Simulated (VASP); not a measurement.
# GW on CdF2: a test of the settings, part 2 of 2

How far does the GW correction to the gap of CdF2 depend on the settings? The starting structure is a measured crystal structure from the Crystallography Open Database. Cell and atoms stay as given.

VASP 6.6.1.

Results so far: G0W0 (response cutoff 100 eV, 4×4×4 mesh) 5.38 eV; G0W0 (response cutoff 160 eV, 4×4×4 mesh) 5.37 eV; G0W0 (response cutoff 240 eV, 4×4×4 mesh) 5.55 eV.

### Step 5. GW0 with iterated eigenvalues (response cutoff 160 eV, 4×4×4 mesh)

Level of this step: evGW0 on LDA; plane waves and PAW (Cd_GW, F_GW) (VASP).

It reads the orbitals and their derivatives (WAVECAR and WAVEDER) of a run with the empty bands, which follows a ground-state run; neither is shown.

Input file INCAR:

```
SYSTEM = CdF2
PREC = Accurate
ENCUT = 520
ISMEAR = 0
SIGMA = 0.01
LREAL = .FALSE.
GGA = CA
NBANDS = 180
ALGO = EVGW0
NELMGW = 4
ENCUTGW = 160
NOMEGA = 40
PRECFOCK = Fast
NBANDSGW = 24
LWAVE = .FALSE.
LCHARG = .FALSE.
```

Input file POSCAR:

```
CdF2
1.0
    0.0000000000      2.6940000000      2.6940000000
    2.6940000000      0.0000000000      2.6940000000
    2.6940000000      2.6940000000      0.0000000000
Cd F
1 2
Direct
    0.0000000000      0.0000000000      0.0000000000
    0.7500000000      0.7500000000      0.7500000000
    0.2500000000      0.2500000000      0.2500000000
```

Input file KPOINTS:

```
Automatic mesh
0
Gamma
4 4 4
0 0 0
```

PAW data sets: Cd_GW and F_GW (LDA family, release 64).

The run is started by

```
$ mpirun -np 4 vasp_std
```

Output:

```text
[banner, memory and clock lines left out]
running    4 mpi-ranks, on    1 nodes
[...]
[... a notice as in an earlier step ...]

 LDA part: xc-table for (Slater(with rela. corr.)+CA(PZ))
 , standard interpolation
 found WAVECAR, reading the header
 POSCAR, INCAR and KPOINTS ok, starting setup
[...]
reading WAVECAR
 the WAVECAR file was read successfully
 initial charge from wavefunction
 available memory per node:     65.36 GB, setting MAXMEM to     66926

 The Fermi energy was updated, please check that it is located mid-gap
 values below the HOMO (VB) or above the LUMO (CB) will cause erroneous energies
 E-fermi :   1.8193

 calculate exact exchange contribution
 the WAVEDER file was read successfully
energies w=
    0.000    0.000    0.860    0.000    1.716    0.000    2.561    0.000
    3.393    0.000    4.210    0.000    5.009    0.000    5.790    0.000
    6.554    0.000    7.302    0.000    8.037    0.000    8.762    0.000
[...]
total number of BLAS operations        374.47 Gflops
NQ=   4    0.2500    0.2500    0.0000,
|.........|.........|.........|.........|.........|.........|.........|.........
 performed       2104000 updates of chi_q(r,r)
 total number of BLAS operations        525.94 Gflops
NQ=   5    0.5000    0.2500    0.0000,
|.........|.........|.........|.........|.........|.........|.........|.........
 performed       2900000 updates of chi_q(r,r)
 total number of BLAS operations        741.61 Gflops
NQ=   6   -0.2500    0.2500    0.0000,
|.........|.........|.........|.........|.........|.........|.........|.........
 performed       3609000 updates of chi_q(r,r)
 total number of BLAS operations        925.61 Gflops
NQ=   7    0.5000    0.5000    0.0000,
|.........|.........|.........|.........|.........|.........|.........|.........
 performed       4076000 updates of chi_q(r,r)
 total number of BLAS operations       1060.76 Gflops
NQ=   8   -0.2500    0.5000    0.2500,
|.........|.........|.........|.........|.........|.........|.........|.........
 performed       4682000 updates of chi_q(r,r)
 total number of BLAS operations       1210.99 Gflops
 resolving degeneracies of screened two electron integrals

 calculate QP shifts <psi_nk| G(iteration)W_0 |psi_nk>: iteration 4
 entering main loop
```

The job ended after 1.9 min (4 MPI ranks of Intel Xeon 6975P-C (Granite Rapids), shared host; peak memory 0.88 GiB).

Parts of OUTCAR (step 5):

```text
 QP shifts <psi_nk| G(iteration)W_0 |psi_nk>: iteration 2
 k-point   1 :       0.0000    0.0000    0.0000
  band No. old QP-enery  QP-energies   sigma(KS)   T+V_ion+V_H  V^pw_x(r,r')   Z            occupation Imag(sigma)
    ...
     10      -1.8868      -2.2452     -24.1942      21.8241     -29.7858       0.7415       2.0000       0.1472
     11      -1.8408      -2.1992     -23.1890      20.8769     -28.2428       0.7605       2.0000       0.1645
     12      -1.8408      -2.1992     -23.1890      20.8769     -28.2428       0.7605       2.0000       0.1645
     13      -1.8408      -2.1992     -23.1890      20.8769     -28.2428       0.7605       2.0000       0.1645
     14       4.3923       4.5217     -10.6533      15.1983      -6.9105       0.8475       0.0000      -0.0556
     15      14.2463      14.4723      -8.1069      22.6240      -3.5752       0.8342       0.0000      -0.1013
     16      14.2463      14.4723      -8.1069      22.6240      -3.5752       0.8342       0.0000      -0.1013
     17      14.2463      14.4723      -8.1069      22.6240      -3.5752       0.8342       0.0000      -0.1013
    ...

 QP shifts <psi_nk| G(iteration)W_0 |psi_nk>: iteration 3
 k-point   1 :       0.0000    0.0000    0.0000
  band No. old QP-enery  QP-energies   sigma(KS)   T+V_ion+V_H  V^pw_x(r,r')   Z            occupation Imag(sigma)
    ...
     10      -2.2452      -2.3351     -24.1904      21.8241     -29.7858       0.7426       2.0000       0.1452
     11      -2.1992      -2.2814     -23.1841      20.8769     -28.2428       0.7610       2.0000       0.1630
     12      -2.1992      -2.2814     -23.1841      20.8769     -28.2428       0.7610       2.0000       0.1630
     13      -2.1992      -2.2814     -23.1841      20.8769     -28.2428       0.7610       2.0000       0.1630
     14       4.5217       4.5301     -10.6666      15.1983      -6.9105       0.8444       0.0000      -0.0560
     15      14.4723      14.5030      -8.1148      22.6240      -3.5752       0.8324       0.0000      -0.1017
     16      14.4723      14.5030      -8.1148      22.6240      -3.5752       0.8324       0.0000      -0.1017
     17      14.4723      14.5030      -8.1148      22.6240      -3.5752       0.8324       0.0000      -0.1017
    ...

 QP shifts <psi_nk| G(iteration)W_0 |psi_nk>: iteration 4
 k-point   1 :       0.0000    0.0000    0.0000
  band No. old QP-enery  QP-energies   sigma(KS)   T+V_ion+V_H  V^pw_x(r,r')   Z            occupation Imag(sigma)
    ...
     10      -2.3351      -2.3555     -24.1867      21.8241     -29.7858       0.7428       2.0000       0.1451
     11      -2.2814      -2.3016     -23.1849      20.8769     -28.2428       0.7610       2.0000       0.1624
     12      -2.2814      -2.3016     -23.1849      20.8769     -28.2428       0.7610       2.0000       0.1624
     13      -2.2814      -2.3016     -23.1849      20.8769     -28.2428       0.7610       2.0000       0.1624
     14       4.5301       4.5286     -10.6700      15.1983      -6.9105       0.8444       0.0000      -0.0564
     15      14.5030      14.5070      -8.1162      22.6240      -3.5752       0.8323       0.0000      -0.1018
     16      14.5030      14.5070      -8.1162      22.6240      -3.5752       0.8323       0.0000      -0.1018
     17      14.5030      14.5070      -8.1162      22.6240      -3.5752       0.8323       0.0000      -0.1018
    ...

[... 3 parts as in an earlier step ...]

[... 1 further part left out ...]
[key lines of the parts left out:]
E-fermi :   1.8193
```

GW0 with iterated eigenvalues (response cutoff 160 eV, 4×4×4 mesh): the quasiparticle gap on this mesh is 5.947 eV, +3.136 eV from the LDA gap on the same points, with 180 bands.

### Step 6. G0W0 (response cutoff 100 eV, 6×6×6 mesh)

It reads the orbitals and their derivatives (WAVECAR and WAVEDER) of a run with the empty bands, which follows a ground-state run; neither is shown.

Edit INCAR of step 5 so:

```diff
@@ -7,6 +7,6 @@
 GGA = CA
-NBANDS = 180
+NBANDS = 92
 ALGO = EVGW0
-NELMGW = 4
-ENCUTGW = 160
+NELMGW = 1
+ENCUTGW = 100
 NOMEGA = 40
```

POSCAR is that of step 5.

Input file KPOINTS:

```
Automatic mesh
0
Gamma
6 6 6
0 0 0
```

The run is started by

```
$ mpirun -np 4 vasp_std
```

Output:

```text
[banner, memory and clock lines left out]
running    4 mpi-ranks, on    1 nodes
[...]
[... a notice as in an earlier step ...]

 LDA part: xc-table for (Slater(with rela. corr.)+CA(PZ))
 , standard interpolation
 found WAVECAR, reading the header
 POSCAR, INCAR and KPOINTS ok, starting setup
[...]
reading WAVECAR
 the WAVECAR file was read successfully
 initial charge from wavefunction
 available memory per node:     64.50 GB, setting MAXMEM to     66052

 The Fermi energy was updated, please check that it is located mid-gap
 values below the HOMO (VB) or above the LUMO (CB) will cause erroneous energies
 E-fermi :   1.8084

 calculate exact exchange contribution
 the WAVEDER file was read successfully
energies w=
    0.000    0.000    0.851    0.000    1.697    0.000    2.534    0.000
    3.358    0.000    4.167    0.000    4.958    0.000    5.732    0.000
    6.489    0.000    7.230    0.000    7.959    0.000    8.677    0.000
[...]
total number of BLAS operations        674.27 Gflops
NQ=  12   -0.3333    0.3333    0.0000,
|.........|.........|.........|.........|.........|.........|.........|.........
 performed      11977000 updates of chi_q(r,r)
 total number of BLAS operations        741.56 Gflops
NQ=  13    0.5000    0.5000    0.0000,
|.........|.........|.........|.........|.........|.........|.........|.........
 performed      12623000 updates of chi_q(r,r)
 total number of BLAS operations        785.36 Gflops
NQ=  14    0.5000    0.3333    0.1667,
|.........|.........|.........|.........|.........|.........|.........|.........
 performed      13923000 updates of chi_q(r,r)
 total number of BLAS operations        871.51 Gflops
NQ=  15   -0.3333    0.3333    0.1667,
|.........|.........|.........|.........|.........|.........|.........|.........
 performed      15108000 updates of chi_q(r,r)
 total number of BLAS operations        951.78 Gflops
NQ=  16   -0.3333    0.5000    0.1667,
|.........|.........|.........|.........|.........|.........|.........|.........
 performed      16169000 updates of chi_q(r,r)
 total number of BLAS operations       1023.69 Gflops
 resolving degeneracies of screened two electron integrals

 calculate QP shifts <psi_nk| G(iteration)W_0 |psi_nk>: iteration 1
 entering main loop
```

Wall time 1.9 min (4 MPI ranks); peak memory 1.3 GiB.

From OUTCAR (step 6):

```text
 QP shifts <psi_nk| G(iteration)W_0 |psi_nk>: iteration 1
 for sc-GW calculations column KS-energies equals QP-energies in previous step
 and V_xc(KS)=  KS-energies - (<T + V_ion + V_H > + <T+V_H+V_ion>^1  + <V_x>^1)
 k-point   1 :       0.0000    0.0000    0.0000
  band No.  KS-energies  QP-energies   sigma(KS)   V_xc(KS)     V^pw_x(r,r')   Z            occupation Imag(sigma)
    ...
     10      -0.6077      -1.7916     -24.0309     -22.4310     -29.7502       0.7400       2.0000       0.1645
     11      -0.0653      -1.7496     -23.1417     -20.9415     -28.2261       0.7656       2.0000       0.2046
     12      -0.0653      -1.7496     -23.1417     -20.9415     -28.2261       0.7656       2.0000       0.2046
     13      -0.0653      -1.7496     -23.1417     -20.9415     -28.2261       0.7656       2.0000       0.2046
     14       3.2246       4.4789     -10.5013     -11.9737      -6.9980       0.8519       0.0000      -0.0409
     15      12.7078      14.4001      -7.8919      -9.9165      -3.5879       0.8359       0.0000      -0.1129
     16      12.7078      14.4001      -7.8919      -9.9165      -3.5879       0.8359       0.0000      -0.1129
     17      12.7078      14.4001      -7.8919      -9.9165      -3.5879       0.8359       0.0000      -0.1129
    ...

[... 1 part as in an earlier step ...]

[... 2 further parts left out ...]
[key lines of the parts left out:]
E-fermi :   1.8084
```

G0W0 (response cutoff 100 eV, 6×6×6 mesh): the quasiparticle gap on this mesh is 5.396 eV, +2.563 eV from the LDA gap on the same points, with 92 bands.

### Step 7. Comparison

```
                                                               run  LDA gap on the mesh (eV)  GW gap (eV)  correction (eV)  bands
                         G0W0 (response cutoff 100 eV, 4×4×4 mesh)                     2.811        5.375            2.564     92
                         G0W0 (response cutoff 160 eV, 4×4×4 mesh)                     2.811        5.374            2.563    180
                         G0W0 (response cutoff 240 eV, 4×4×4 mesh)                     2.811        5.546            2.735    332
GW0 with iterated eigenvalues (response cutoff 160 eV, 4×4×4 mesh)                     2.811        5.947            3.136    180
                         G0W0 (response cutoff 100 eV, 6×6×6 mesh)                     2.832        5.396            2.563     92
```

### Step 8. What came out

```json
{"gap, G0W0 (response cutoff 100 eV, 4×4×4 mesh)": "5.375 eV", "gap, G0W0 (response cutoff 160 eV, 4×4×4 mesh)": "5.374 eV", "gap, G0W0 (response cutoff 240 eV, 4×4×4 mesh)": "5.546 eV", "gap, GW0 with iterated eigenvalues (response cutoff 160 eV, 4×4×4 mesh)": "5.947 eV", "gap, G0W0 (response cutoff 100 eV, 6×6×6 mesh)": "5.396 eV"}
```

In words: The correction to the LDA gap of CdF2 is +2.564 eV at a response cutoff of 100 eV, +2.563 eV at a response cutoff of 160 eV, +2.735 eV at a response cutoff of 240 eV. The number of bands rises with the cutoff. On a 6×6×6 mesh in place of 4×4×4 the correction is +2.563 eV against +2.564 eV. The quasiparticle gap is indirect in all runs, and the LDA gap on the same mesh may lie between other points, in which case the correction mixes two transitions. Iterating the eigenvalues in G raises the gap by +0.573 eV. From a response cutoff of 160 to 240 eV the correction still moves by +0.172 eV, so cutoff and bands aren't shown to be converged. The LDA gap along the bands, from another run on this structure, is 2.799 eV. On the 4×4×4 mesh it is 2.811 eV, so this mesh comes close to the edges. On the 6×6×6 mesh it is 2.832 eV, so this mesh comes close to the edges. Further runs on this material are not shown.

### Rerun on a finer frequency grid

The main run discussed here is from an earlier part, so its input isn't shown above.

VASP gave no warning about it, but the frequency grid of the run of G0W0 on LDA for CdF2 with 332 bands and a gap of 5.546 eV is coarse. With NOMEGA = 40 and the range left to VASP, the grid reaches 275 eV, and near 10 eV its points lie 1.07 eV apart. A coarse grid also brings a wide broadening, because the default CSHIFT goes as OMEGAMAX/NOMEGA, and that shifts the quasiparticle levels.

The rerun takes more frequencies, sets the end of the grid's dense part (OMEGAMAX), and fixes CSHIFT so that grid and broadening can be tested one at a time. After a fresh ground state and empty bands, the GW step runs with these changes:

```diff
-NOMEGA = 40
+NOMEGA = 384
+MAXMEM = 1400
+OMEGAMAX = 30
+CSHIFT = 0.2
```

MAXMEM only caps each rank's memory. Started by `mpirun -np 4 vasp_std`, it gives these band edges in OUTCAR:

```text
 k-point   8 :      -0.2500    0.5000    0.2500
  band No.  KS-energies  QP-energies   sigma(KS)   V_xc(KS)     V^pw_x(r,r')   Z            occupation Imag(sigma)
    ...
     13       0.4138      -1.1255     -24.8398     -22.7992     -30.0054       0.7543       2.0000       0.0180
    ...
 k-point   1 :       0.0000    0.0000    0.0000
  band No.  KS-energies  QP-energies   sigma(KS)   V_xc(KS)     V^pw_x(r,r')   Z            occupation Imag(sigma)
    ...
     14       3.2248       4.3572     -10.6400     -11.9735      -6.9105       0.8492       0.0000      -0.0376
```

All runs of the test:

| run | NOMEGA | OMEGAMAX (eV) | CSHIFT (eV) | spacing near 10 eV (eV) | gap (eV) | wall time |
| --- | --- | --- | --- | --- | --- | --- |
| first run | 40 | default | default | 1.07 | 5.546 | 79 s |
| the same again | 40 | default | default | 1.07 | 5.546 | 3.4 min |
| test | 192 | 30 | 0.4 | 0.30 | 5.484 | 3.8 min |
| test | 192 | 30 | 0.2 | 0.30 | 5.481 | 3.9 min |
| rerun | 384 | 30 | 0.2 | 0.15 | 5.483 | 5.6 min |

Doubling the grid from 192 to 384 points moves the gap by 1 meV. Halving the broadening from 0.4 to 0.2 eV moves it by 2 meV. The rerun is thus converged in the frequency integration to about 0.02 eV. The first run was on 4 MPI ranks of Intel Xeon 6975P-C (Granite Rapids), shared host. The new runs used another build of VASP 6.6.1, on 4 MPI ranks of AMD EPYC (Zen 3) in a virtual machine, shared host.

Each of these GW runs was repeated in this way:

| run | first gap (eV) | rerun (eV) | change (eV) | direct gap (eV) | NOMEGA | last doubling (eV) | wall time, on various hosts |
| --- | --- | --- | --- | --- | --- | --- | --- |
| G0W0 on LDA, 92 bands, ENCUTGW 100 eV, 4×4×4 mesh | 5.375 | 5.369 | -0.006 | 6.233 → 6.202 | 40 → 384 | 0.000 | 17 s (4 ranks) → 52 s (4 ranks) |
| G0W0 on LDA, 180 bands, ENCUTGW 160 eV, 4×4×4 mesh | 5.374 | 5.385 | +0.011 | 6.233 → 6.248 | 40 → 384 | +0.005 | 33 s (4 ranks) → 87 s (6 ranks) |
| evGW0 on LDA, 180 bands, ENCUTGW 160 eV, 4×4×4 mesh (step 5) | 5.947 | 5.949 | +0.001 | 6.830 → 6.840 | 40 → 384 | +0.004 | 1.9 min (4 ranks) → 6.3 min (6 ranks) |
| G0W0 on LDA, 332 bands, ENCUTGW 240 eV, 4×4×4 mesh | 5.546 | 5.483 | -0.063 | 6.400 → 6.338 | 40 → 384 | +0.001 | 79 s (4 ranks) → 5.6 min (4 ranks) |
| G0W0 on LDA, 92 bands, ENCUTGW 100 eV, 6×6×6 mesh (step 6) | 5.396 | 5.383 | -0.013 | 6.229 → 6.194 | 40 → 384 | -0.003 | 1.9 min (4 ranks) → 3 min (8 ranks) |

The gaps move by -0.06 to +0.01 eV, and the reruns' values replace the first ones. The error isn't the same in every run: differences between these gaps change by up to 0.07 eV, so comparisons between the runs should be read from the reruns too. Any other number above that rests on the quasiparticle levels is still that of the coarse grid. Convergence in the bands, the response cutoff and the k mesh is a separate matter, which this test doesn't settle.

[Lines on the potential files, build, host, timing and source positions are cut from VASP's logs without a mark.]

[Logs are printed without paths, hosts, clocks, repeated set-up lines and the standing remarks that a program may print on its own settings, such as how far it seeks lower states.]

[Hosts, paths, dates, database ids (printed as entryN), source tags and the programs' standing remarks are cut or masked in the printed files.]
